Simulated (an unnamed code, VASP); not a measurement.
# TiTe2 in two plane-wave programs

Wanted: the spread between two codes on one cell, functional and k mesh. The cell is taken from a series of runs on this material, whose earlier steps may have relaxed, scaled, displaced or heated it; both programs get it as it stands.

Main program and level: unnamed code; plane waves, with VASP 6.6.1 beside it; PBE.

**1. Set-up**

The cell holds 3 atoms: 1 Ti and 2 Te. Cell: a = 3.679 Å, b = 3.679 Å, c = 30.424 Å, α = 90.0°, β = 90.0°, γ = 120.0°. Vacuum lies along c.

As a file:

```xyz
3
Lattice="3.6789 0.0000 0.0000 -1.8395 3.1860 0.0000 0.0000 0.0000 30.4240" Properties=species:S:1:pos:R:3
Ti    0.0000    0.0000   10.0000
Te    0.0000    2.1240   11.7753
Te    1.8395    1.0620    8.2247
```

**2. VASP: zone-centre phonons, PBE, pair 1**

Second derivatives magnify differences that forces hide, and they need a tight electronic threshold.

Lines of VASP's logs that name or quote its potential files are left out.

File INCAR:

```
SYSTEM = TiTe2
PREC = Accurate
ENCUT = 500
EDIFF = 1E-08
NELM = 120
ISMEAR = 1
SIGMA = 0.2
LREAL = .FALSE.
ALGO = Normal
GGA = PE
NBANDS = 18
LASPH = .TRUE.
LORBIT = 11
LWAVE = .FALSE.
LCHARG = .FALSE.
ISIF = 2
LDIPOL = .TRUE.
IDIPOL = 3
DIPOL = 0.5 0.5 0.329
LVHAR = .TRUE.
IBRION = 8
GGA_COMPAT = .FALSE.
NELMDL = -8
KPAR = 2
```

File POSCAR:

```
TiTe2
1.0
    3.6789081462      0.0000000000      0.0000000000
   -1.8394540731      3.1860279128      0.0000000000
    0.0000000000      0.0000000000     30.4240000000
Ti Te
1 2
Direct
    0.0000000000      0.0000000000      0.3286878780
    0.3333333333      0.6666666667      0.3870403005
    0.6666666667      0.3333333333      0.2703354555
```

File KPOINTS:

```
Automatic mesh
0
Gamma
12 12 1
0 0 0
```

Potentials, in the order of the species: Ti_sv and Te (PBE family, release 64).

Command:

```
$ mpirun -np 2 vasp_std
```

Numbers of over 12 decimals in the logs are rounded to 6 here.

Log:

```text
[banner, memory and clock lines left out]
running    2 mpi-ranks, on    1 nodes
 distrk:  each k-point on    1 cores,    2 groups
 distr:  one band on    1 cores,    1 groups

 POSCAR found type information on POSCAR TiTe
 POSCAR found :  2 types and       3 ions
 LDA part: xc-table for (Slater+PW92), standard interpolation
 POSCAR, INCAR and KPOINTS ok, starting setup
 FFT: planning ... GRIDC
 FFT: planning ... GRID_SOFT
 FFT: planning ... GRID
 WAVECAR not read
 entering main loop
       N       E                     dE             d eps       ncg     rms          rms(c)
DAV:   1     0.148807113403E+03    0.14881E+03   -0.99933E+03   836   0.949E+02
DAV:   2     0.149847460957E+01   -0.14731E+03   -0.14463E+03   900   0.219E+02
DAV:   3    -0.171345178399E+02   -0.18633E+02   -0.18530E+02  1244   0.717E+01
DAV:   4    -0.182228990760E+02   -0.10884E+01   -0.10834E+01   938   0.169E+01
DAV:   5    -0.183310285405E+02   -0.10813E+00   -0.10808E+00  1108   0.423E+00
DAV:   6    -0.183320007150E+02   -0.97217E-03   -0.97208E-03   936   0.525E-01
DAV:   7    -0.183320367440E+02   -0.36029E-04   -0.36028E-04  1114   0.846E-02
DAV:   8    -0.183320370244E+02   -0.28038E-06   -0.28037E-06   968   0.863E-03    0.122E+01
DAV:   9    -0.182989344199E+02    0.33103E-01   -0.35472E+01   818   0.389E+01    0.146E+01
DAV:  10    -0.166291498115E+02    0.16698E+01   -0.35920E+01   864   0.360E+01    0.615E+00
DAV:  11    -0.162360511543E+02    0.39310E+00   -0.14389E+00   778   0.859E+00    0.240E+00
DAV:  12    -0.161826354300E+02    0.53416E-01   -0.72925E-01   934   0.560E+00    0.134E+00
DAV:  13    -0.161733957387E+02    0.92397E-02   -0.17052E-01   858   0.325E+00    0.688E-01
DAV:  14    -0.161700044611E+02    0.33913E-02   -0.35854E-02   772   0.147E+00    0.266E-01
[...]
DAV:  25    -0.161696707624E+02   -0.68867E-05   -0.23101E-07   782   0.243E-03    0.502E-04
DAV:  26    -0.161696738944E+02   -0.31320E-05   -0.76129E-08   726   0.686E-04    0.854E-04
DAV:  27    -0.161696752713E+02   -0.13769E-05   -0.17041E-08   756   0.571E-04    0.607E-04
DAV:  28    -0.161696760251E+02   -0.75381E-06   -0.12512E-08   708   0.573E-04    0.225E-04
DAV:  29    -0.161696763125E+02   -0.28738E-06   -0.33928E-09   694   0.243E-04    0.936E-05
DAV:  30    -0.161696763674E+02   -0.54930E-07    0.74759E-11   544   0.136E-04    0.942E-05
DAV:  31    -0.161696763862E+02   -0.18784E-07    0.56134E-10   464   0.615E-05    0.513E-05
DAV:  32    -0.161696763911E+02   -0.48813E-08    0.64509E-10   430   0.387E-05
   1 F= -.16169676E+02 E0= -.16171147E+02  d E =0.441279E-02
 Linear response reoptimize wavefunctions to high precision
DAV:   1    -0.161696763931E+02   -0.20241E-08    0.65108E-10   530   0.288E-05
DAV:   2    -0.161696763932E+02   -0.49113E-10    0.67651E-10   426   0.106E-05
 Linear response DOF=           4
 Linear response progress:
  Degree of freedom:   1/  4
       N       E                     dE             d eps       ncg     rms          rms(c)
RMM:   1    -0.748159278704E+00   -0.74816E+00    0.98690E+00  1565   0.134E+02
RMM:   2    -0.703713796522E+00    0.44445E-01   -0.44332E-01  2653   0.511E+00    0.200E-01
RMM:   3    -0.700726004344E+00    0.29878E-02   -0.23538E-02  3044   0.113E+00    0.102E-01
RMM:   4    -0.701101065125E+00   -0.37506E-03   -0.15813E-02  3599   0.494E-01    0.374E-02
RMM:   5    -0.702437125951E+00   -0.13361E-02   -0.10996E-03  3716   0.170E-01    0.190E-02
RMM:   6    -0.703029812204E+00   -0.59269E-03   -0.30028E-04  3530   0.794E-02    0.164E-02
RMM:   7    -0.703121965350E+00   -0.92153E-04   -0.60397E-05  3533   0.412E-02    0.279E-03
RMM:   8    -0.703044604373E+00    0.77361E-04   -0.21593E-05  3986   0.196E-02    0.136E-03
RMM:   9    -0.703079304313E+00   -0.34700E-04   -0.86712E-06  3970   0.978E-03    0.430E-04
RMM:  10    -0.703083353477E+00   -0.40492E-05   -0.50429E-06  4095   0.538E-03    0.291E-04
RMM:  11    -0.703098141465E+00   -0.14788E-04   -0.31499E-06  3847   0.360E-03    0.155E-04
RMM:  12    -0.703093802095E+00    0.43394E-05   -0.32038E-06  3980   0.238E-03    0.573E-05
RMM:  13    -0.703093728260E+00    0.73835E-07   -0.24581E-06  4123   0.171E-03    0.514E-05
RMM:  14    -0.703093682171E+00    0.46088E-07   -0.20744E-06  4204   0.131E-03    0.768E-05
RMM:  15    -0.703093629011E+00    0.53161E-07   -0.16927E-06  3963   0.106E-03    0.666E-05
RMM:  16    -0.703094485367E+00   -0.85636E-06   -0.14254E-06  3875   0.891E-04    0.549E-05
RMM:  17    -0.703094470125E+00    0.15243E-07   -0.12649E-06  4120   0.757E-04    0.557E-05
RMM:  18    -0.703094486545E+00   -0.16421E-07   -0.11034E-06  4181   0.660E-04    0.600E-05
 first order change of Fermi-energy  -0.14128E-02
 force on displaced ion       1 direction 1 :  -4.427   0.000   0.000
 Linear response progress:
  Degree of freedom:   2/  4
       N       E                     dE             d eps       ncg     rms          rms(c)
RMM:   1    -0.740404116135E+00   -0.74040E+00    0.22695E+01   696   0.140E+02
RMM:   2    -0.740756782729E+00   -0.35267E-03   -0.43786E-01  1185   0.416E+00    0.427E-01
RMM:   3    -0.713528224816E+00    0.27229E-01   -0.79973E-02  1255   0.133E+00    0.305E-01
RMM:   4    -0.707200956347E+00    0.63273E-02   -0.16294E-02  1287   0.568E-01    0.971E-02
RMM:   5    -0.707543057105E+00   -0.34210E-03   -0.20866E-03  1393   0.218E-01    0.503E-02
RMM:   6    -0.707760454940E+00   -0.21740E-03   -0.53509E-04  1562   0.968E-02    0.455E-02
RMM:   7    -0.708321524283E+00   -0.56107E-03   -0.17327E-04  1396   0.602E-02    0.160E-02
RMM:   8    -0.708423559139E+00   -0.10203E-03   -0.78942E-05  1480   0.383E-02    0.104E-02
RMM:   9    -0.708430020050E+00   -0.64609E-05   -0.40058E-05  1498   0.225E-02    0.525E-03
RMM:  10    -0.708530553864E+00   -0.10053E-03   -0.33032E-05  1411   0.178E-02    0.189E-03
RMM:  11    -0.708566331345E+00   -0.35777E-04   -0.16145E-05  1490   0.108E-02    0.227E-03
RMM:  12    -0.708618907926E+00   -0.52577E-04   -0.18937E-05  1431   0.935E-03    0.913E-04
RMM:  13    -0.708631944585E+00   -0.13037E-04   -0.16727E-05  1540   0.688E-03    0.568E-04
RMM:  14    -0.708635379990E+00   -0.34354E-05   -0.13510E-05  1478   0.576E-03    0.301E-04
[...]
RMM:  36    -0.708623817610E+00   -0.42100E-07   -0.93491E-07  1510   0.626E-04    0.401E-05
RMM:  37    -0.708623850157E+00   -0.32547E-07   -0.54892E-07  1505   0.589E-04    0.474E-05
RMM:  38    -0.708623858919E+00   -0.87619E-08   -0.96597E-07  1471   0.551E-04    0.625E-05
RMM:  39    -0.708623869430E+00   -0.10511E-07   -0.38398E-07  1460   0.520E-04    0.732E-05
RMM:  40    -0.708623880442E+00   -0.11012E-07   -0.67888E-07  1552   0.492E-04    0.815E-05
RMM:  41    -0.708623885943E+00   -0.55012E-08   -0.29382E-07  1341   0.463E-04    0.963E-05
RMM:  42    -0.708623892786E+00   -0.68429E-08   -0.50556E-07  1019   0.437E-04    0.108E-04
RMM:  43    -0.708623901160E+00   -0.83742E-08    0.15006E-08   922   0.413E-04    0.119E-04
 first order change of Fermi-energy   0.82464E-01
 force on displaced ion       1 direction 3 :  -0.000  -0.000 -27.949
 Linear response progress:
  Degree of freedom:   3/  4
       N       E                     dE             d eps       ncg     rms          rms(c)
RMM:   1    -0.413783669502E-01   -0.41378E-01    0.12135E-02  6385   0.106E+00
RMM:   2    -0.400378652916E-01    0.13405E-02   -0.38113E-03  5523   0.331E-01    0.736E-02
RMM:   3    -0.402139330463E-01   -0.17607E-03   -0.73581E-04  6165   0.124E-01    0.387E-02
RMM:   4    -0.402856503695E-01   -0.71717E-04   -0.14809E-04  6656   0.505E-02    0.304E-02
RMM:   5    -0.404105168441E-01   -0.12487E-03   -0.42335E-05  5970   0.336E-02    0.399E-03
RMM:   6    -0.404037895292E-01    0.67273E-05   -0.12273E-05  6537   0.139E-02    0.297E-03
RMM:   7    -0.404018176380E-01    0.19719E-05   -0.33378E-06  6361   0.729E-03    0.206E-03
RMM:   8    -0.404002578127E-01    0.15598E-05   -0.14261E-06  6278   0.394E-03    0.418E-04
RMM:   9    -0.404005523406E-01   -0.29453E-06   -0.20452E-06  7039   0.189E-03    0.202E-04
RMM:  10    -0.404005812949E-01   -0.28954E-07    0.55012E-07  7140   0.871E-04    0.110E-04
RMM:  11    -0.404006389270E-01   -0.57632E-07   -0.43303E-07  7031   0.465E-04    0.407E-05
RMM:  12    -0.404005965705E-01    0.42356E-07    0.31340E-07  7142   0.257E-04    0.140E-05
RMM:  13    -0.404006092210E-01   -0.12651E-07   -0.18746E-07  7206   0.143E-04    0.104E-05
RMM:  14    -0.404006194040E-01   -0.10183E-07    0.80623E-08  7065   0.848E-05    0.235E-06
RMM:  15    -0.404006169947E-01    0.24093E-08   -0.46317E-08  7240   0.516E-05    0.156E-06
 first order change of Fermi-energy   0.28848E-03
 force on displaced ion       2 direction 1 :  -3.073  -0.001   0.000
 Linear response progress:
  Degree of freedom:   4/  4
       N       E                     dE             d eps       ncg     rms          rms(c)
RMM:   1    -0.111725689705E+00   -0.11173E+00   -0.71594E-02  1432   0.232E+00
RMM:   2    -0.825407119901E-01    0.29185E-01   -0.26911E-02  1430   0.578E-01    0.293E-01
RMM:   3    -0.774182609602E-01    0.51225E-02   -0.18640E-02  1411   0.492E-01    0.176E-01
RMM:   4    -0.755513477772E-01    0.18669E-02   -0.22552E-03  1315   0.291E-01    0.805E-02
RMM:   5    -0.755257473188E-01    0.25600E-04   -0.60149E-04  1370   0.164E-01    0.654E-02
RMM:   6    -0.755822232284E-01   -0.56476E-04   -0.20012E-04  1454   0.833E-02    0.444E-02
RMM:   7    -0.757226735435E-01   -0.14045E-03   -0.72130E-05  1546   0.450E-02    0.940E-03
RMM:   8    -0.757778871535E-01   -0.55214E-04   -0.23437E-05  1647   0.227E-02    0.477E-03
RMM:   9    -0.758256573621E-01   -0.47770E-04   -0.77669E-06  1600   0.108E-02    0.311E-03
RMM:  10    -0.758632989603E-01   -0.37642E-04   -0.35657E-06  1559   0.647E-03    0.149E-03
RMM:  11    -0.758930491443E-01   -0.29750E-04   -0.35705E-06  1511   0.379E-03    0.661E-04
RMM:  12    -0.759021066946E-01   -0.90576E-05   -0.31973E-06  1609   0.214E-03    0.355E-04
RMM:  13    -0.759116042618E-01   -0.94976E-05   -0.20730E-06  1541   0.165E-03    0.300E-04
RMM:  14    -0.759118673753E-01   -0.26311E-06   -0.19670E-06  1569   0.986E-04    0.224E-04
[...]
RMM:  22    -0.759082182171E-01   -0.28829E-07   -0.11781E-07  1720   0.346E-05    0.425E-06
RMM:  23    -0.759082573741E-01   -0.39157E-07   -0.38764E-08  1677   0.284E-05    0.214E-06
RMM:  24    -0.759083132554E-01   -0.55881E-07    0.63716E-08  1695   0.243E-05    0.918E-07
RMM:  25    -0.759083410390E-01   -0.27784E-07   -0.10441E-07  1584   0.212E-05    0.524E-07
RMM:  26    -0.759083827521E-01   -0.41713E-07    0.48024E-08  1455   0.205E-05    0.551E-07
RMM:  27    -0.759084021508E-01   -0.19399E-07    0.64667E-09  1250   0.197E-05    0.476E-07
RMM:  28    -0.759084124415E-01   -0.10291E-07    0.91308E-08  1220   0.193E-05    0.274E-07
RMM:  29    -0.759084122377E-01    0.20376E-09   -0.31628E-08  1029   0.191E-05    0.356E-07
 first order change of Fermi-energy   0.51322E+00
 force on displaced ion       2 direction 3 :   0.000  -0.000  -2.947
 Linear response finished
```

Parts of OUTCAR (step 2):

```text
ion  position               nearest neighbor table
   1  0.000  0.000  0.329-   3 2.77   2 2.77   3 2.77   2 2.77   3 2.77   2 2.77
   2  0.333  0.667  0.387-   1 2.77   1 2.77   1 2.77
   3  0.667  0.333  0.270-   1 2.77   1 2.77   1 2.77

  LATTYP: Found a hexagonal cell.
 ALAT       =     3.6789081462
 C/A-ratio  =     8.2698449624

 Subroutine GETGRP returns: Found 12 space group operations
 (whereof  6 operations were pure point group operations)

The static configuration has the point symmetry C_3v.
 The point group associated with its full space group is D_3d.

 Found     19 irreducible k-points:

   k-points           NKPTS =     19   k-points in BZ     NKDIM =     19   number of bands    NBANDS=     18

   dimension x,y,z NGX =    28 NGY =   28 NGZ =  224
   dimension x,y,z NGXF=    56 NGYF=   56 NGZF=  448

   ENCUT  =  500.0 eV  36.75 Ry    6.06 a.u.   6.71  6.71 55.47*2*pi/ulx,y,z

   NELECT =      24.0000    total number of electrons

 k-points in reciprocal lattice and weights: Automatic mesh
   0.00000000  0.00000000  0.00000000       0.007
   0.08333333 -0.00000000  0.00000000       0.042
   0.16666667 -0.00000000  0.00000000       0.042
   0.25000000 -0.00000000  0.00000000       0.042
   0.33333333 -0.00000000  0.00000000       0.042
   0.41666667 -0.00000000  0.00000000       0.042
   0.50000000 -0.00000000  0.00000000       0.021
   0.08333333  0.08333333  0.00000000       0.042
   0.16666667  0.08333333  0.00000000       0.083
[...]
0.33333333  0.25000000  0.00000000       0.083
   0.33333333  0.33333333  0.00000000       0.014

 dipolmoment           0.000000      0.000000      0.000000 electrons x Angstroem

 average (electrostatic) potential at core
       1 -83.6458       2 -96.2491       3 -96.2491

  Total        0.8816336      0.8816336      0.0208901     -0.0000000      0.0000000      0.0000000
  in kB        3.9610824      3.9610824      0.0938570     -0.0000000      0.0000000      0.0000000
  external PRESSURE =       2.6720072 kB  Pullay stress =       0.0000000 kB

  energy-cutoff  :      500.00
  volume of cell :      356.60
      direct lattice vectors                 reciprocal lattice vectors
     3.678908146  0.000000000  0.000000000     0.271819779  0.156935223  0.000000000
    -1.839454073  3.186027913  0.000000000     0.000000000  0.313870445  0.000000000
     0.000000000  0.000000000 30.424000000     0.000000000  0.000000000  0.032868788

 POSITION                                       TOTAL-FORCE (eV/Angst)
 -----------------------------------------------------------------------------------
      0.00000      0.00000     10.00000        -0.000000      0.000000      0.000000
     -0.00000      2.12402     11.77531        -0.000000      0.000000      0.009240
      1.83945      1.06201      8.22469         0.000000     -0.000000     -0.009240
 -----------------------------------------------------------------------------------
    total drift:                               -0.000000     -0.000000      0.000007

 Eigenvectors and eigenvalues of the dynamical matrix
 ----------------------------------------------------

   1 f  =   12.109501 THz    76.086236 2PiTHz  403.929459 cm-1    50.080848 meV
             X         Y         Z           dx          dy          dz
      0.000000  0.000000 10.000000    -0.000000   -0.000000    0.987185
     -0.000000  2.124019 11.775314    -0.000000   -0.000000   -0.112839
      1.839454  1.062009  8.224686     0.000000    0.000000   -0.112839

   2 f  =    5.175273 THz    32.517199 2PiTHz  172.628524 cm-1    21.403200 meV
             X         Y         Z           dx          dy          dz
      0.000000  0.000000 10.000000    -0.000032   -0.918529   -0.000000
     -0.000000  2.124019 11.775314     0.000010    0.279557    0.000000
      1.839454  1.062009  8.224686     0.000010    0.279557   -0.000000

   3 f  =    5.175273 THz    32.517199 2PiTHz  172.628524 cm-1    21.403200 meV
             X         Y         Z           dx          dy          dz
      0.000000  0.000000 10.000000    -0.918529    0.000032    0.000000
     -0.000000  2.124019 11.775314     0.279557   -0.000010   -0.000000
      1.839454  1.062009  8.224686     0.279557   -0.000010    0.000000

   4 f  =    4.093151 THz    25.718028 2PiTHz  136.532829 cm-1    16.927906 meV
             X         Y         Z           dx          dy          dz
      0.000000  0.000000 10.000000    -0.000000    0.000000    0.000000
     -0.000000  2.124019 11.775314     0.000000   -0.000000    0.707107
      1.839454  1.062009  8.224686    -0.000000    0.000000   -0.707107

   5 f  =    2.754301 THz    17.305781 2PiTHz   91.873578 cm-1    11.390867 meV
             X         Y         Z           dx          dy          dz
      0.000000  0.000000 10.000000    -0.000000   -0.000000   -0.000000
     -0.000000  2.124019 11.775314     0.000767    0.707106   -0.000000
      1.839454  1.062009  8.224686    -0.000767   -0.707106   -0.000000

   6 f  =    2.754301 THz    17.305781 2PiTHz   91.873578 cm-1    11.390867 meV
             X         Y         Z           dx          dy          dz
      0.000000  0.000000 10.000000     0.000000   -0.000000    0.000000
     -0.000000  2.124019 11.775314     0.707106   -0.000767   -0.000000
      1.839454  1.062009  8.224686    -0.707106    0.000767    0.000000

   7 f/i=    0.011899 THz     0.074761 2PiTHz    0.396891 cm-1     0.049208 meV
             X         Y         Z           dx          dy          dz
      0.000000  0.000000 10.000000    -0.121333   -0.376275   -0.000000
     -0.000000  2.124019 11.775314    -0.199330   -0.618155   -0.000000
      1.839454  1.062009  8.224686    -0.199330   -0.618155   -0.000000

   8 f/i=    0.011899 THz     0.074761 2PiTHz    0.396891 cm-1     0.049208 meV
             X         Y         Z           dx          dy          dz
      0.000000  0.000000 10.000000    -0.376275    0.121333    0.000000
     -0.000000  2.124019 11.775314    -0.618155    0.199330    0.000000
      1.839454  1.062009  8.224686    -0.618155    0.199330    0.000000

   9 f/i=    3.072583 THz    19.305608 2PiTHz  102.490333 cm-1    12.707176 meV
             X         Y         Z           dx          dy          dz
      0.000000  0.000000 10.000000     0.000000   -0.000000    0.159578
     -0.000000  2.124019 11.775314     0.000000   -0.000000    0.698045
      1.839454  1.062009  8.224686     0.000000   -0.000000    0.698045

 ELASTIC MODULI CONTR FROM IONIC RELAXATION (kBar)
 Direction    XX          YY          ZZ          XY          YZ          ZX
 --------------------------------------------------------------------------------
 XX         -65.8075    -47.3259   -120.5236      0.0000     32.8267     -0.0000
 YY         -47.3259    -65.8075   -120.5236      0.0000    -32.8267     -0.0000
 ZZ        -120.5236   -120.5236   -256.7932      0.0000      0.0000     -0.0000
 XY           0.0000      0.0000      0.0000     -9.2408     -0.0000     27.9355
 YZ          32.8267    -32.8267      0.0000     -0.0000   -116.6123      0.0000
 ZX          -0.0000     -0.0000     -0.0000     27.9355      0.0000    -84.4503
 --------------------------------------------------------------------------------

 vacuum level on the upper side and lower side of the slab         2.600         2.600
```

This run has no spin polarisation, so a moment on Ti, if there is one, isn't seen. Energies printed during the response cycles are not total energies of the cell.

**Going back: the dipole correction in a response run**

The input of VASP's phonon run in step 2 combines linear response (IBRION = 8) with the dipole correction (LDIPOL). VASP doesn't warn of that, but in this version the combination can spoil the modes that move atoms along the normal. The modes show it: a free slab can be moved in any direction at no cost, so three of them must be zero, yet only two lie within 10 cm⁻¹ of zero.

The rerun leaves the dipole correction out. Changes to INCAR:

```diff
-LDIPOL = .TRUE.
-IDIPOL = 3
-DIPOL = 0.5 0.5 0.329
-LVHAR = .TRUE.
```

VASP rounds the bands to 24 for these ranks. The runs of the test:

| run | LDIPOL |
| --- | --- |
| first run | on |
| rerun | off |
| finite displacements | on |

The modes in cm⁻¹, with imaginary ones negative and each column sorted, so that a row need not be the same vibration throughout:

| no. | first run | rerun | finite displacements |
| --- | --- | --- | --- |
| 1 | -102.5 | -0.3 | -0.1 |
| 2 | -0.4 | -0.3 | -0.1 |
| 3 | -0.4 | 0.0 | 0.0 |
| 4 | 91.9 | 91.9 | 91.8 |
| 5 | 91.9 | 91.9 | 91.8 |
| 6 | 136.5 | 136.5 | 136.5 |
| 7 | 172.6 | 172.4 | 172.0 |
| 8 | 172.6 | 172.4 | 172.0 |
| 9 | 403.9 | 273.8 | 273.4 |

Finite displacements (IBRION = 6) are an independent check, and do work with the dipole correction. Row by row, the rerun and that check differ by at most 0.5 cm⁻¹. Differences are taken before rounding. The first run was on 2 MPI ranks of AMD EPYC 7R43 (Zen 3), shared host. The new runs used another build of VASP 6.6.1, on 16 MPI ranks of AMD EPYC (Zen 3) in a virtual machine, shared host.

Row by row, the first run and the rerun differ most at no. 1 (-102.5 against -0.3 cm⁻¹) and no. 9 (403.9 against 273.8 cm⁻¹). These values supersede the first ones. Other numbers and conclusions above still rest on the first settings, and may be off too.

(Part 1 of 2 ends here.)

[Lines on the potential files, build, host, timing and source positions are cut from VASP's logs without a mark.]

[Logs are printed without paths, hosts, clocks, repeated set-up lines and the standing remarks that a program may print on its own settings, such as how far it seeks lower states.]

[Hosts, paths, dates, database ids (printed as entryN), source tags and the programs' standing remarks are cut or masked in the printed files.]

[VASP runs that did not converge can be left out without a line of their own.]
